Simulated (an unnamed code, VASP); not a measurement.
# TePtSe: VASP beside the unnamed code

One calculation is typed for both programs; each brings its own data sets. How far apart do they land? The cell is taken from a series of runs on this material, whose earlier steps may have relaxed, scaled, displaced or heated it; both programs get it as it stands.

Calculated with the unnamed code; plane waves, with VASP 6.6.1 beside it; PBEsol.

## (1) The structure

The cell holds 3 atoms: 1 Pt, 1 Se and 1 Te. Its edges and angles: a = 3.956 Å, b = 3.956 Å, c = 30.000 Å, α = 90.0°, β = 90.0°, γ = 120.0°. Vacuum lies along c.

## (2) the unnamed code: zone-centre phonons, PBEsol

The unnamed code runs on its PAW soft_1 files.

Second derivatives magnify differences that forces hide, and they need a tight electronic threshold.

File input.yaml:

```yaml
crystal:
  lattice:
    - [3.9558025127, 0.0, 0.0]
    - [-1.9779012564, 3.4258254683, 0.0]
    - [0.0, 0.0, 30.0]
  atoms:
    - { symbol: Pt, position: [0.0, 0.0, 0.333413938] }
    - { symbol: Se, position: [0.3333333333, 0.6666666667, 0.37400627] }
    - { symbol: Te, position: [0.6666666667, 0.3333333333, 0.2892464586] }
  periodic: [true, true, false]
kpoints:
  mp_grid: { grid: [9, 9, 1] }
hamiltonian:
  xc: pbesol
  pseudopotentials: { kind: paw, paw: { folder: soft_1 }, xc_functional: pbe }
scf:
  occupations: { method: fixed }
output:
  eigenvalues: true
phonons:
  method: dfpt
```

On the command line:

```console
> dft run input.yaml --threads 4 --pin off --max-ram 16384MiB --backend cpu --events-out ev --progress --plain --runs-dir out
```

Numbers of over 12 decimals in the logs are rounded to 6 here.

The program printed:

```text
Engine: dft, aarch64-unknown-linux-gnu
Pseudopotentials: kind: paw
Pseudopotential: Pt, paw, valence charge 18, recommended cutoff 420 eV (normal), soft_1/Pt.paw
Pseudopotential: Se, paw, valence charge 16, recommended cutoff 420 eV (normal), soft_1/Se.paw
Pseudopotential: Te, paw, valence charge 16, recommended cutoff 420 eV (normal), soft_1/Te.paw
Functional definition: PBEsol
  exchange = pbesol_x
  correlation = pbesol_c
Crystal: 3 atoms, lattice volume = 406.557 Å³
Basis set: ecut = 420 eV, 8033 PW (Γ), exchange–correlation on 54×54×432 points (8 copies of the dense FFT grid, shifted against one another)
Bands: 30, of which v1, the nominal top of the filled ones, is band 25 counted from 1 (24 counted from 0)
Symmetry: 6 space group operations
k-points: 25 of 81 (irreducible under 2 space group operations, time reversal used)
Non-local potential: Pt, projectors of the file, l = 0: 3, l = 1: 2, l = 2: 2, l = 3: 1
Non-local potential: Se, projectors of the file, l = 0: 2, l = 1: 2, l = 2: 3, l = 3: 1
Non-local potential: Te, projectors of the file, l = 0: 2, l = 1: 2, l = 2: 2, l = 3: 1
PAW form: soft (Blöchl's): semilocal exchange-correlation on the pseudo side does not see the compensation charge
PAW frozen core: Pt, regenerated for the run's functional, and the local potential with it (the file was generated under x = pbe(κ = 0.804, μ = 0.219515), c = pbe(β = 0.066725))
PAW frozen core: Se, regenerated for the run's functional, and the local potential with it (the file was generated under x = pbe(κ = 0.804, μ = 0.219515), c = pbe(β = 0.066725))
PAW frozen core: Te, regenerated for the run's functional, and the local potential with it (the file was generated under x = pbe(κ = 0.804, μ = 0.219515), c = pbe(β = 0.066725))
PAW one-centre angular grid: Pt, 590 points (default); XC on 64 Gauss nodes
PAW one-centre angular grid: Se, 590 points (default); XC on 64 Gauss nodes
PAW one-centre angular grid: Te, 590 points (default); XC on 64 Gauss nodes
Initial density: superposition of atomic densities (neutral atoms: chi_scale 0, normalization atom)
Initial wavefunctions: pseudopotential atomic-orbital guess
Functional: x = pbesol(κ = 0.804, μ = 0.123457), c = pbesol(β = 0.046)
SCF iter   1: F=—  HF=-24712.833959 eV  |F-HF|=—  |Δ(HF+E_count)|=         —  Δρ=2.84e-2  dr2=3.86e0  ethr=3.10e-3  ⟨swp⟩=7.1  Hψ=3330  notcnv=0  defer=74
preconditioner: auto → Resta (q_TF=auto, 1.924 Å⁻¹)  ε∞=2.0  [insulator: Δε(μ)=1.473 eV  Ē_g=8.806 eV  n_scr=48 (ndim 8)  ℏωp=8.6 eV  f_vac=0.784  ε∞_Penn≈2.0  vacuum switching on, ρ_ref=5.6e-3 e/Å³]
SCF iter   2: F=—  HF=-24712.750213 eV  |F-HF|=—  |Δ(HF+E_count)|=   8.37e-2  Δρ=1.93e-2  dr2=4.89e0  ethr=3.10e-3  ⟨swp⟩=4.2  Hψ=2014  notcnv=0  defer=75
SCF iter   3: F=—  HF=-24712.164327 eV  |F-HF|=—  |Δ(HF+E_count)|=   5.86e-1  Δρ=7.87e-3  dr2=7.12e-1  ethr=3.10e-3  ⟨swp⟩=4.1  Hψ=1512  notcnv=0  defer=75
SCF iter   4: F=—  HF=-24712.101825 eV  |F-HF|=—  |Δ(HF+E_count)|=   6.25e-2  Δρ=5.83e-3  dr2=1.21e-1  ethr=1.42e-3  ⟨swp⟩=3.8  Hψ=1220  notcnv=0  defer=75
SCF iter   5: F=—  HF=-24712.085152 eV  |F-HF|=—  |Δ(HF+E_count)|=   1.67e-2  Δρ=1.96e-3  dr2=2.95e-2  ethr=2.41e-4  ⟨swp⟩=2.6  Hψ=1098  notcnv=0  defer=75
SCF iter   6: F=—  HF=-24712.082801 eV  |F-HF|=—  |Δ(HF+E_count)|=   2.35e-3  Δρ=3.05e-4  dr2=2.28e-4  ethr=5.91e-5  ⟨swp⟩=3.6  Hψ=1093  notcnv=0  defer=75
SCF iter   7: F=—  HF=-24712.082914 eV  |F-HF|=—  |Δ(HF+E_count)|=   1.13e-4  Δρ=9.43e-5  dr2=5.67e-5  ethr=4.56e-7  ⟨swp⟩=4.0  Hψ=1857  notcnv=0  defer=75
SCF iter   8: F=—  HF=-24712.082910 eV  |F-HF|=—  |Δ(HF+E_count)|=   4.34e-6  Δρ=2.04e-5  dr2=5.70e-6  ethr=1.13e-7  ⟨swp⟩=3.2  Hψ=1445  notcnv=0  defer=75
SCF iter   9: F=—  HF=-24712.082905 eV  |F-HF|=—  |Δ(HF+E_count)|=   4.33e-6  Δρ=6.42e-6  dr2=1.79e-7  ethr=1.14e-8  ⟨swp⟩=2.4  Hψ=1358  notcnv=0  defer=75
SCF iter  10: F=—  HF=-24712.083011 eV  |F-HF|=—  |Δ(HF+E_count)|=   1.05e-4  Δρ=2.00e-6  dr2=2.11e-8  ethr=3.58e-10  ⟨swp⟩=3.1  Hψ=1635  notcnv=0  defer=75
SCF iter  11: F=—  HF=-24712.083011 eV  |F-HF|=—  |Δ(HF+E_count)|=   4.08e-9  Δρ=5.72e-7  dr2=3.95e-9  ethr=4.22e-11  ⟨swp⟩=3.2  Hψ=1510  notcnv=0  defer=74
SCF iter  12: F=—  HF=-24712.083011 eV  |F-HF|=—  |Δ(HF+E_count)|=   1.46e-9  Δρ=4.26e-7  dr2=1.63e-9  ethr=7.90e-12  ⟨swp⟩=3.1  Hψ=1185  notcnv=0  defer=74
SCF iter  13: F=-24712.083011 eV  HF=-24712.083011 eV  |F-HF|=2.07e-10  |Δ(HF+E_count)|=  2.91e-10  Δρ=9.88e-8  dr2=9.88e-11  ethr=1.00e-12  ⟨swp⟩=29.0  Hψ=8166  notcnv=0
SCF 1 converged in 13 iterations: F = -24712.083011 eV  dr2 = 9.88e-11
  greatest PAW one-centre occupation: 1.000 electrons in one spin orbital (limit 2), on the Pt atom at site 0 (counted from 0), in its partial waves of l = 0
DFPT response loops at Γ: preconditioner auto → none (the input reference at scf.mixing.eps_inf says where Resta's filter doesn't serve); β = 0.50; Broyden in place of MSR1
SCF converged after 13 iterations
Free energy (F): -24712.083011 eV
Harris-Foulkes:  -24712.083011 eV  (|F-HF|=2.07e-10)
Internal energy: -24712.083011 eV  (E = F + TS)
E sigma→0 (E₀):  -24712.083011 eV
Fermi energy:    -5.277618 eV
--- Per-component energies (eV) ---
  E_band       = -1725.455140
  E_kinetic    = 878.330298
  E_local      = -109742.253899  (includes V_loc(G=0)·N_el)
  E_nonlocal   = -77.410447
  E_hartree    = 54292.188043
  E_xc         = -436.134542
  E_vxc        = -461.815019  (∫ρ·V_xc dr)
  E_paw        = -16026.239625  (= ΣΔE_a)
  E_vpaw       = -906.681498  (= ΣTr[D̂ρ^β])
  E_aug_tail   = 0.000817  (compensation charges beyond the density's cutoff)
  E_ewald      = 46397.766050
  E_core_change = 1.670294  (= ΣΔE_core)
  E_smearing   = -0.000000  (= −TS)
  E_closure    = 0.000000  (closes the sum)
  Σ components = -24712.083011   (vs F -24712.083011, Δ=0.00e0)
--- Band table (eV; the first three rows and the last of 25) ---
  k-point 0: bands = [... 21 lower, -6.7887, -5.7649, -5.4904, -5.4904, -2.6924, -2.6924, -1.4581 (-1.4582°), -0.4642, ... 1 higher]
  k-point 1: bands = [... 21 lower, -7.1306, -5.7481, -5.5697, -5.5087, -3.4742, -2.8695, -1.0374 (-1.0376°), -0.1468, ... 1 higher]
  k-point 2: bands = [... 21 lower, -7.6707, -6.1509, -5.9418, -5.2962, -4.3505, -3.0452, -0.6181 (-0.6181°), -0.3286, ... 1 higher]
  k-point 24: bands = [... 21 lower, -8.0020, -7.0883, -6.9363, -5.7444, -4.1009, -3.5195, -0.2158 (-0.2158°), 0.6785, ... 1 higher]
  ° read free of the cell's end (the report's vacuum.weakly_bound_levels)
--- Phonons (Γ-DFPT): 6 representative perturbations + reference, on 25 of 81 k-points (Σ response iterations 28) ---
  k mesh reduced under 2 symmetry operations, with k and −k counted as one. Each operation leaves every solved perturbation unchanged. A smaller set is not used because it would not reduce the number of displacements times k-points to solve
  ASR residual: 2.703e-4 → 0.000e0 eV/Å²; symmetrization residual: 8.806e-5 eV/Å²
  ASR residual per site (eV/Å²): 2.70e-4 8.63e-5 6.56e-5
  Γ frequencies (cm⁻¹): 0.00 0.00 0.00 147.93 147.93 168.18 181.75 181.75 201.93
  non-analytic LO–TO correction: not included (Born effective charges unavailable; polar crystals: no LO–TO splitting at Γ)
```

Run time: 90 s. Hardware: 4 threads of Arm Neoverse V1, shared host; peak memory 1.5 GiB.

The column dr2 measures how far the density is from self-consistency, as an energy; F and HF (Harris–Foulkes) agree once it is small.

(Continued in part 2 of 2.)

[Lines on the potential files, build, host, timing and source positions are cut from VASP's logs without a mark.]

[Logs are printed without paths, hosts, clocks, repeated set-up lines and the standing remarks that a program may print on its own settings, such as how far it seeks lower states.]

[Hosts, paths, dates, database ids (printed as entryN), source tags and the programs' standing remarks are cut or masked in the printed files.]

[VASP runs that did not converge can be left out without a line of their own.]
